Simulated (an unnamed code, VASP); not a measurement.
# Cross-check of Pt between VASP and the unnamed code, part 2 of 2

Aim: how closely do two programs agree when they are given the same cell, functional and k mesh? The cell is taken from a series of runs on this material, whose earlier steps may have relaxed, scaled, displaced or heated it; both programs get it as it stands.

VASP 6.6.1 and the unnamed code.

So far: Set-up; the unnamed code: zone-centre phonons, PBEsol.

### Step 3. VASP: zone-centre phonons, PBEsol

Level of this step: PBEsol; plane waves and PAW (Pt) (VASP).

The same cell, functional, mesh and smearing now go to VASP, with its own data sets.

Lines of VASP's logs that name or quote its potential files are left out.

Contents of INCAR:

```
SYSTEM = Pt
PREC = Accurate
ENCUT = 500
EDIFF = 1E-08
NELM = 120
ISMEAR = 1
SIGMA = 0.2
LREAL = .FALSE.
ALGO = Normal
GGA = PS
NBANDS = 21
LASPH = .TRUE.
LORBIT = 11
LWAVE = .FALSE.
LCHARG = .FALSE.
ISIF = 2
LDIPOL = .TRUE.
IDIPOL = 3
DIPOL = 0.5 0.5 0.267
LVHAR = .TRUE.
IBRION = 8
GGA_COMPAT = .FALSE.
NELMDL = -8
KPAR = 2
```

Contents of POSCAR:

```
Pt
1.0
    1.8774709126      1.8774709126      0.0000000000
   -1.8774709126      1.8774709126      0.0000000000
    0.0000000000      0.0000000000     31.6399835200
Pt
3
Direct
    0.0000000000      0.0000000000      0.2031478548
    0.5000000000      0.5000000000      0.2673831987
    0.0000000000      0.0000000000      0.3316185426
```

Contents of KPOINTS:

```
Automatic mesh
0
Gamma
16 16 1
0 0 0
```

The projector-augmented-wave data sets are Pt (PBE family, release 64).

Started as:

```bash
mpirun -np 2 vasp_std
```

Numbers of over 12 decimals in the logs are rounded to 6 here.

The log of the run:

```text
[banner, memory and clock lines left out]
running    2 mpi-ranks, on    1 nodes
 distrk:  each k-point on    1 cores,    2 groups
 distr:  one band on    1 cores,    1 groups

 POSCAR found type information on POSCAR Pt
 POSCAR found :  1 types and       3 ions
|                                                                             |
|               ----> ADVICE to this user running VASP <----                  |
|                                                                             |
|     You enforced a specific xc type in the INCAR file but a different       |
|     [... a line on the potential file left out ...]
|     I HOPE YOU KNOW WHAT YOU ARE DOING!                                     |
|                                                                             |

 LDA part: xc-table for (Slater+PW92), standard interpolation
 POSCAR, INCAR and KPOINTS ok, starting setup
 FFT: planning ... GRIDC
 FFT: planning ... GRID_SOFT
 FFT: planning ... GRID
 WAVECAR not read
 entering main loop
       N       E                     dE             d eps       ncg     rms          rms(c)
DAV:   1     0.208466540489E+03    0.20847E+03   -0.11189E+04  1898   0.108E+03
DAV:   2    -0.803563187101E+01   -0.21650E+03   -0.20411E+03  2767   0.215E+02
DAV:   3    -0.199404838945E+02   -0.11905E+02   -0.11194E+02  2297   0.547E+01
DAV:   4    -0.202017093408E+02   -0.26123E+00   -0.25192E+00  2453   0.804E+00
DAV:   5    -0.202079269972E+02   -0.62177E-02   -0.61999E-02  2385   0.115E+00
DAV:   6    -0.202081887084E+02   -0.26171E-03   -0.26160E-03  2847   0.203E-01
DAV:   7    -0.202081923350E+02   -0.36266E-05   -0.36266E-05  2438   0.214E-02
DAV:   8    -0.202081925233E+02   -0.18825E-06   -0.18822E-06  2676   0.381E-03    0.207E+01
DAV:   9    -0.192172865426E+02    0.99091E+00   -0.44716E+00  2133   0.159E+01    0.135E+01
DAV:  10    -0.214102106488E+02   -0.21929E+01   -0.14830E+01  1999   0.325E+01    0.134E+01
DAV:  11    -0.190331667199E+02    0.23770E+01   -0.14763E+01  1959   0.276E+01    0.344E+00
DAV:  12    -0.188954519947E+02    0.13771E+00   -0.47157E-01  2068   0.644E+00    0.751E-01
DAV:  13    -0.188893644584E+02    0.60875E-02   -0.35392E-02  2339   0.140E+00    0.729E-01
DAV:  14    -0.188896608959E+02   -0.29644E-03   -0.23832E-03  2368   0.425E-01    0.307E-01
[...]
DAV:  24    -0.188890233930E+02   -0.41873E-06   -0.54750E-09  1451   0.393E-04    0.603E-04
DAV:  25    -0.188890238502E+02   -0.45720E-06   -0.14052E-08  1431   0.373E-04    0.147E-04
DAV:  26    -0.188890240091E+02   -0.15885E-06   -0.21076E-09  1407   0.166E-04    0.183E-04
DAV:  27    -0.188890240884E+02   -0.79363E-07   -0.94621E-10  1361   0.137E-04    0.341E-05
DAV:  28    -0.188890241547E+02   -0.66236E-07   -0.83022E-10  1334   0.835E-05    0.272E-05
DAV:  29    -0.188890241786E+02   -0.23934E-07   -0.26278E-10  1400   0.568E-05    0.312E-05
DAV:  30    -0.188890242024E+02   -0.23752E-07   -0.12962E-10  1350   0.448E-05    0.126E-05
DAV:  31    -0.188890242117E+02   -0.93391E-08   -0.47443E-11  1365   0.261E-05
   1 F= -.18889024E+02 E0= -.18888928E+02  d E =-.287543E-03
 Linear response reoptimize wavefunctions to high precision
DAV:   1    -0.188890242148E+02   -0.31287E-08    0.21289E-12  1330   0.180E-05
DAV:   2    -0.188890242148E+02    0.21828E-10    0.24913E-11  1265   0.757E-06
 Linear response DOF=           4
 Linear response progress:
  Degree of freedom:   1/  4
       N       E                     dE             d eps       ncg     rms          rms(c)
RMM:   1    -0.232726318656E+00   -0.23273E+00   -0.23090E-01  5050   0.310E+00
RMM:   2    -0.230822752112E+00    0.19036E-02   -0.37603E-03  4654   0.399E-01    0.127E-01
RMM:   3    -0.230248411484E+00    0.57434E-03   -0.27055E-04  4741   0.104E-01    0.720E-02
RMM:   4    -0.230713378491E+00   -0.46497E-03   -0.49917E-04  5109   0.117E-01    0.262E-01
RMM:   5    -0.229913775788E+00    0.79960E-03   -0.21698E-04  5107   0.732E-02    0.169E-02
RMM:   6    -0.229879034192E+00    0.34742E-04   -0.82141E-06  4955   0.165E-02    0.738E-03
RMM:   7    -0.229838970767E+00    0.40063E-04   -0.32208E-06  5030   0.834E-03    0.858E-03
RMM:   8    -0.229831566696E+00    0.74041E-05   -0.24250E-07  5029   0.545E-03    0.151E-03
RMM:   9    -0.229826786950E+00    0.47797E-05    0.58089E-08  5127   0.100E-03    0.168E-03
RMM:  10    -0.229823137941E+00    0.36490E-05   -0.95336E-08  5060   0.581E-04    0.124E-04
RMM:  11    -0.229822427181E+00    0.71076E-06    0.17748E-08  5146   0.118E-04    0.359E-05
RMM:  12    -0.229822316662E+00    0.11052E-06    0.17411E-08  5160   0.410E-05    0.168E-05
RMM:  13    -0.229822343009E+00   -0.26347E-07    0.23033E-08  5282   0.185E-05    0.363E-06
RMM:  14    -0.229822339013E+00    0.39958E-08    0.19824E-08  5012   0.120E-05    0.163E-06
 first order change of Fermi-energy   0.26679E-02
 force on displaced ion       1 direction 1 :  -2.186   0.000  -0.006
 Linear response progress:
  Degree of freedom:   2/  4
       N       E                     dE             d eps       ncg     rms          rms(c)
RMM:   1    -0.313128995700E+00   -0.31313E+00    0.25994E+00  5424   0.648E+00
RMM:   2    -0.468813850167E+00   -0.15568E+00   -0.50788E-02  3042   0.138E+00    0.335E+00
RMM:   3    -0.884255768254E+01   -0.83737E+01   -0.29439E+00  4145   0.749E+00    0.274E+01
[... 3 lines left out ...]
RMM:   7    -0.307727815881E+00   -0.12967E-03   -0.16303E-04  3109   0.696E-02    0.266E-01
RMM:   8    -0.307730261420E+00   -0.24455E-05   -0.20890E-04  3116   0.775E-02    0.244E-02
RMM:   9    -0.307812473809E+00   -0.82212E-04   -0.90639E-06  3141   0.153E-02    0.121E-02
RMM:  10    -0.307916587550E+00   -0.10411E-03   -0.80221E-06  3089   0.123E-02    0.476E-03
RMM:  11    -0.307974238334E+00   -0.57651E-04   -0.38598E-06  3199   0.424E-03    0.485E-03
RMM:  12    -0.308059480773E+00   -0.85242E-04   -0.41349E-06  3274   0.480E-03    0.152E-03
RMM:  13    -0.308086041652E+00   -0.26561E-04   -0.14145E-06  3304   0.268E-03    0.898E-04
RMM:  14    -0.308093373947E+00   -0.73323E-05   -0.17597E-06  3317   0.172E-03    0.101E-03
RMM:  15    -0.308098628483E+00   -0.52545E-05   -0.48034E-07  3382   0.130E-03    0.336E-04
RMM:  16    -0.308096554837E+00    0.20736E-05   -0.64892E-07  3346   0.651E-04    0.127E-04
RMM:  17    -0.308095090989E+00    0.14638E-05   -0.19752E-07  3377   0.420E-04    0.196E-04
RMM:  18    -0.308093455734E+00    0.16353E-05   -0.66126E-08  3326   0.215E-04    0.180E-04
RMM:  19    -0.308091378677E+00    0.20771E-05   -0.65622E-08  3324   0.163E-04    0.448E-05
RMM:  20    -0.308090876544E+00    0.50213E-06   -0.12783E-08  3216   0.571E-05    0.305E-05
RMM:  21    -0.308090415271E+00    0.46127E-06   -0.16667E-08  3274   0.584E-05    0.333E-06
RMM:  22    -0.308090387079E+00    0.28192E-07   -0.95735E-09  3173   0.267E-05    0.325E-06
RMM:  23    -0.308090396991E+00   -0.99115E-08   -0.63788E-10  2850   0.140E-05    0.364E-06
 first order change of Fermi-energy   0.36212E+00
 force on displaced ion       1 direction 3 :  -0.000  -0.000  -7.695
 Linear response progress:
  Degree of freedom:   3/  4
       N       E                     dE             d eps       ncg     rms          rms(c)
RMM:   1    -0.235774672129E+00   -0.23577E+00   -0.24003E-01  5352   0.303E+00
RMM:   2    -0.231480266530E+00    0.42944E-02   -0.38848E-03  4634   0.385E-01    0.149E-01
RMM:   3    -0.230827071891E+00    0.65319E-03   -0.52052E-04  4623   0.124E-01    0.783E-02
RMM:   4    -0.230625215909E+00    0.20186E-03   -0.56468E-04  4809   0.118E-01    0.205E-02
RMM:   5    -0.230593673962E+00    0.31542E-04   -0.28138E-05  4920   0.308E-02    0.132E-02
RMM:   6    -0.230576677936E+00    0.16996E-04   -0.22602E-06  4964   0.126E-02    0.802E-03
RMM:   7    -0.230558977138E+00    0.17701E-04   -0.21071E-06  4973   0.600E-03    0.103E-03
RMM:   8    -0.230545596826E+00    0.13380E-04   -0.14344E-07  5038   0.117E-03    0.325E-04
RMM:   9    -0.230541585439E+00    0.40114E-05   -0.47151E-08  5063   0.448E-04    0.126E-04
RMM:  10    -0.230541035552E+00    0.54989E-06   -0.28318E-08  5086   0.135E-04    0.272E-05
RMM:  11    -0.230540999471E+00    0.36081E-07   -0.55524E-08  5176   0.460E-05    0.114E-05
RMM:  12    -0.230541004216E+00   -0.47451E-08   -0.35290E-08  5171   0.203E-05    0.372E-06
 first order change of Fermi-energy  -0.34109E-02
 force on displaced ion       2 direction 1 :  -5.300   0.000   0.000
 Linear response progress:
  Degree of freedom:   4/  4
       N       E                     dE             d eps       ncg     rms          rms(c)
RMM:   1    -0.362150567170E+00   -0.36215E+00    0.15574E+00  5226   0.605E+00
RMM:   2    -0.487678018782E+00   -0.12553E+00   -0.51857E-02  3044   0.136E+00    0.341E+00
RMM:   3    -0.101962419032E+02   -0.97086E+01   -0.34556E+00  4185   0.810E+00    0.297E+01
RMM:   4    -0.417205977930E+00    0.97790E+01   -0.24629E+00  4660   0.676E+00    0.279E+00
RMM:   5    -0.309425665911E+00    0.10778E+00   -0.33369E-02  3047   0.101E+00    0.822E-01
RMM:   6    -0.303408763349E+00    0.60169E-02   -0.33980E-03  3150   0.269E-01    0.614E-02
RMM:   7    -0.303478903269E+00   -0.70140E-04   -0.10957E-04  3141   0.601E-02    0.224E-02
RMM:   8    -0.303583029433E+00   -0.10413E-03   -0.18629E-05  3152   0.204E-02    0.293E-02
RMM:   9    -0.303609053541E+00   -0.26024E-04   -0.30398E-06  3186   0.924E-03    0.126E-02
RMM:  10    -0.303634279740E+00   -0.25226E-04    0.85010E-07  3168   0.656E-03    0.487E-03
RMM:  11    -0.303702335655E+00   -0.68056E-04    0.41567E-07  3208   0.644E-03    0.427E-03
RMM:  12    -0.303735479472E+00   -0.33144E-04    0.10977E-07  3229   0.319E-03    0.224E-03
RMM:  13    -0.303769030348E+00   -0.33551E-04   -0.22933E-06  3356   0.324E-03    0.116E-03
RMM:  14    -0.303778191513E+00   -0.91612E-05    0.83399E-08  3311   0.163E-03    0.948E-04
[...]
RMM:  23    -0.303776164044E+00    0.56292E-08    0.15262E-07  2923   0.145E-05    0.301E-06
RMM:  24    -0.303776175725E+00   -0.11681E-07    0.16478E-07  2681   0.103E-05    0.321E-06
RMM:  25    -0.303776204527E+00   -0.28802E-07    0.15754E-07  2678   0.986E-06    0.249E-06
RMM:  26    -0.303776228831E+00   -0.24304E-07    0.15129E-07  2244   0.858E-06    0.194E-06
RMM:  27    -0.303776258396E+00   -0.29565E-07    0.15362E-07  2715   0.913E-06    0.103E-06
RMM:  28    -0.303776276574E+00   -0.18178E-07    0.14629E-07  1948   0.835E-06    0.362E-07
RMM:  29    -0.303776280153E+00   -0.35789E-08    0.14919E-07  1951   0.833E-06    0.173E-07
RMM:  30    -0.303776280599E+00   -0.44640E-09    0.14115E-07  1687   0.822E-06    0.845E-08
 first order change of Fermi-energy   0.14188E+00
 force on displaced ion       2 direction 3 :  -0.000  -0.000 -12.687
 Linear response finished
```

Hardware: 2 MPI ranks of AMD EPYC 7571, shared host.

Parts of OUTCAR (step 3):

```text
ion  position               nearest neighbor table
   1  0.000  0.000  0.203-   2 2.77   2 2.77   2 2.77   2 2.77
   2  0.500  0.500  0.267-   3 2.77   3 2.77   3 2.77   3 2.77   1 2.77   1 2.77   1 2.77   1 2.77

  LATTYP: Found a simple tetragonal cell.
 ALAT       =     2.6551448276
 C/A-ratio  =    11.9164812373

 Subroutine GETGRP returns: Found 16 space group operations
 (whereof  8 operations were pure point group operations)

The static configuration has the point symmetry C_4v.
 The point group associated with its full space group is D_4h.

 Found     45 irreducible k-points:

   k-points           NKPTS =     45   k-points in BZ     NKDIM =     45   number of bands    NBANDS=     21

   dimension x,y,z NGX =    20 NGY =   20 NGZ =  240
   dimension x,y,z NGXF=    40 NGYF=   40 NGZF=  480

   ENCUT  =  500.0 eV  36.75 Ry    6.06 a.u.   4.84  4.84 57.69*2*pi/ulx,y,z

   NELECT =      30.0000    total number of electrons

 k-points in reciprocal lattice and weights: Automatic mesh
   0.00000000  0.00000000  0.00000000       0.004
   0.06250000  0.00000000  0.00000000       0.016
   0.12500000  0.00000000  0.00000000       0.016
   0.18750000  0.00000000  0.00000000       0.016
   0.25000000  0.00000000  0.00000000       0.016
   0.31250000  0.00000000  0.00000000       0.016
   0.37500000  0.00000000  0.00000000       0.016
   0.43750000  0.00000000  0.00000000       0.016
   0.50000000  0.00000000  0.00000000       0.008
[...]
0.50000000  0.43750000  0.00000000       0.016
   0.50000000  0.50000000  0.00000000       0.004

 dipolmoment           0.000000      0.000000      0.000000 electrons x Angstroem

 average (electrostatic) potential at core
       1 -75.9201       2 -76.5349       3 -75.9201

  Total       -0.0923938     -0.0923938     -0.0774629      0.0000000     -0.0000000      0.0000000
  in kB       -0.6636528     -0.6636528     -0.5564057      0.0000000     -0.0000000      0.0000000
  external PRESSURE =      -0.6279037 kB  Pullay stress =       0.0000000 kB

  energy-cutoff  :      500.00
  volume of cell :      223.06
      direct lattice vectors                 reciprocal lattice vectors
     1.877470913  1.877470913  0.000000000     0.266315710  0.266315710  0.000000000
    -1.877470913  1.877470913  0.000000000    -0.266315710  0.266315710  0.000000000
     0.000000000  0.000000000 31.639983520     0.000000000  0.000000000  0.031605579

 POSITION                                       TOTAL-FORCE (eV/Angst)
 -----------------------------------------------------------------------------------
      0.00000      0.00000      6.42759         0.000000      0.000000      0.010057
      0.00000      1.87747      8.46000        -0.000000     -0.000000      0.000000
      0.00000      0.00000     10.49241        -0.000000      0.000000     -0.010057
 -----------------------------------------------------------------------------------
    total drift:                               -0.000000     -0.000000      0.000003

 Eigenvectors and eigenvalues of the dynamical matrix
 ----------------------------------------------------

   1 f  =    5.070352 THz    31.857963 2PiTHz  169.128750 cm-1    20.969283 meV
             X         Y         Z           dx          dy          dz
      0.000000  0.000000  6.427595    -0.000000    0.000000   -0.436338
      0.000000  1.877471  8.460000     0.000000   -0.000000    0.786904
      0.000000  0.000000 10.492405    -0.000000    0.000000   -0.436338

   2 f  =    3.155639 THz    19.827466 2PiTHz  105.260797 cm-1    13.050670 meV
             X         Y         Z           dx          dy          dz
      0.000000  0.000000  6.427595     0.325029    0.246914    0.000000
      0.000000  1.877471  8.460000    -0.650223   -0.493953    0.000000
      0.000000  0.000000 10.492405     0.325029    0.246914   -0.000000

   3 f  =    3.155639 THz    19.827466 2PiTHz  105.260797 cm-1    13.050670 meV
             X         Y         Z           dx          dy          dz
      0.000000  0.000000  6.427595    -0.246914    0.325029   -0.000000
      0.000000  1.877471  8.460000     0.493953   -0.650223   -0.000000
      0.000000  0.000000 10.492405    -0.246914    0.325029    0.000000

   4 f  =    3.087106 THz    19.396856 2PiTHz  102.974758 cm-1    12.767237 meV
             X         Y         Z           dx          dy          dz
      0.000000  0.000000  6.427595     0.000000   -0.000000   -0.707107
      0.000000  1.877471  8.460000    -0.000000    0.000000   -0.000000
      0.000000  0.000000 10.492405     0.000000   -0.000000    0.707107

   5 f  =    1.469334 THz     9.232096 2PiTHz   49.011697 cm-1     6.076673 meV
             X         Y         Z           dx          dy          dz
      0.000000  0.000000  6.427595    -0.535850    0.461373    0.000000
      0.000000  1.877471  8.460000    -0.000000    0.000000    0.000000
      0.000000  0.000000 10.492405     0.535850   -0.461373    0.000000

   6 f  =    1.469334 THz     9.232096 2PiTHz   49.011697 cm-1     6.076673 meV
             X         Y         Z           dx          dy          dz
      0.000000  0.000000  6.427595     0.461373    0.535850   -0.000000
      0.000000  1.877471  8.460000     0.000000    0.000000    0.000000
      0.000000  0.000000 10.492405    -0.461373   -0.535850    0.000000

   7 f/i=    0.000378 THz     0.002375 2PiTHz    0.012609 cm-1     0.001563 meV
             X         Y         Z           dx          dy          dz
      0.000000  0.000000  6.427595    -0.571789    0.080291   -0.000000
      0.000000  1.877471  8.460000    -0.571644    0.080271   -0.000000
      0.000000  0.000000 10.492405    -0.571789    0.080291   -0.000000

   8 f/i=    0.000378 THz     0.002375 2PiTHz    0.012609 cm-1     0.001563 meV
             X         Y         Z           dx          dy          dz
      0.000000  0.000000  6.427595     0.080291    0.571789   -0.000000
      0.000000  1.877471  8.460000     0.080271    0.571644   -0.000000
      0.000000  0.000000 10.492405     0.080291    0.571789   -0.000000

   9 f/i=    0.251398 THz     1.579580 2PiTHz    8.385736 cm-1     1.039698 meV
             X         Y         Z           dx          dy          dz
      0.000000  0.000000  6.427595     0.000000   -0.000000   -0.556425
      0.000000  1.877471  8.460000     0.000000   -0.000000   -0.617076
      0.000000  0.000000 10.492405     0.000000   -0.000000   -0.556425

 ELASTIC MODULI CONTR FROM IONIC RELAXATION (kBar)
 Direction    XX          YY          ZZ          XY          YZ          ZX
 --------------------------------------------------------------------------------
 XX        -169.0036   -169.0036   -234.4815      0.0000     -0.0000      0.0000
 YY        -169.0036   -169.0036   -234.4815      0.0000     -0.0000      0.0000
 ZZ        -234.4815   -234.4815   -325.3277      0.0000     -0.0000      0.0000
 XY           0.0000      0.0000      0.0000      0.0000      0.0000      0.0000
 YZ          -0.0000     -0.0000     -0.0000      0.0000    -39.3005      0.0000
 ZX           0.0000      0.0000      0.0000      0.0000      0.0000    -27.9732
 --------------------------------------------------------------------------------

 vacuum level on the upper side and lower side of the slab         3.429         3.429
```

### Step 4. Side by side

Known differences besides the potentials themselves: the unnamed code cuts the interaction across the vacuum, VASP repeats the sheet with a dipole correction; the data sets hold 54 valence electrons in the unnamed code (on its PAW soft_1 files) and 30 in VASP; the cutoff is 420 eV in the unnamed code and 500 eV in VASP; the unnamed code makes its cores anew for this functional, VASP keeps those of its PBE data sets. Total energies have different zeros and are not compared.

Both answers:

```
                  quantity  unnamed  VASP  difference
optical mode 1 to 2 (cm⁻¹)    48.5   49.0        -0.5
     optical mode 3 (cm⁻¹)   103.5  103.0     +0.48 %
optical mode 4 to 5 (cm⁻¹)   105.0  105.3     -0.24 %
     optical mode 6 (cm⁻¹)   169.1  169.1     +0.00 %
```

Modes are paired by rising frequency, not by their patterns, so a pair may set unlike modes beside each other; they are those without the splitting of longitudinal modes. With vacuum in the cell, a pressure given here is an average over mostly empty space and none of the material.

### Step 5. Outcome

```yaml
r_m_s_difference_of_the_optical_zone_centre_modes_each_program_s_sorted_by_frequency_zone_centre_phonons_pbesol: 0.37 cm⁻¹
```

The r.m.s. difference of the optical zone-centre modes, each program's sorted by frequency is 0.37 cm⁻¹ (zone-centre phonons, PBEsol). The data sets hold unlike numbers of valence electrons (54 in the unnamed code and 30 in VASP), so part of the differences comes from the potentials. What causes the difference of the zone-centre phonons, PBEsol pair stays open here. How closely two codes agree says nothing of how well the functional describes the real material.

### Going back: the dipole correction in a response run

The input of VASP's phonon run in step 3 combines linear response (IBRION = 8) with the dipole correction (LDIPOL). VASP doesn't warn of that, but in this version the combination can spoil the modes that move atoms along the normal.

The rerun leaves the dipole correction out. Changes to INCAR:

```diff
-LDIPOL = .TRUE.
-IDIPOL = 3
-DIPOL = 0.5 0.5 0.267
-LVHAR = .TRUE.
-KPAR = 2
+KPAR = 8
```

KPAR shares the k points among the ranks. The runs of the test:

| run | LDIPOL |
| --- | --- |
| first run | on |
| rerun | off |
| finite displacements | on |

The modes in cm⁻¹, with imaginary ones negative and each column sorted, so that a row need not be the same vibration throughout:

| no. | first run | rerun | finite displacements | unnamed code, unchanged |
| --- | --- | --- | --- | --- |
| 1 | -8.4 | 0.0 | 0.0 | 0.0 |
| 2 | 0.0 | 0.0 | 0.0 | 0.0 |
| 3 | 0.0 | 0.0 | 0.0 | 0.0 |
| 4 | 49.0 | 49.0 | 48.7 | 48.5 |
| 5 | 49.0 | 49.0 | 48.7 | 48.5 |
| 6 | 103.0 | 103.3 | 103.3 | 103.5 |
| 7 | 105.3 | 105.3 | 105.0 | 105.0 |
| 8 | 105.3 | 105.3 | 105.0 | 105.0 |
| 9 | 169.1 | 169.0 | 169.0 | 169.1 |

Finite displacements (IBRION = 6) are an independent check, and do work with the dipole correction. Row by row, the rerun and that check differ by at most 0.4 cm⁻¹. Differences are taken before rounding. The first run was on 2 MPI ranks of AMD EPYC 7571, shared host. The new runs used another build of VASP 6.6.1, on 8 MPI ranks of AMD EPYC (Zen 3) in a virtual machine, shared host.

Row by row, the first run and the rerun differ most at no. 1 (-8.4 against 0.0 cm⁻¹). Row by row, the rerun and the unnamed code differ by at most 0.5 cm⁻¹. These values supersede the first ones. Other numbers and conclusions above still rest on the first settings, and may be off too.

[Lines on the potential files, build, host, timing and source positions are cut from VASP's logs without a mark.]

[Logs are printed without paths, hosts, clocks, repeated set-up lines and the standing remarks that a program may print on its own settings, such as how far it seeks lower states.]

[Hosts, paths, dates, database ids (printed as entryN), source tags and the programs' standing remarks are cut or masked in the printed files.]
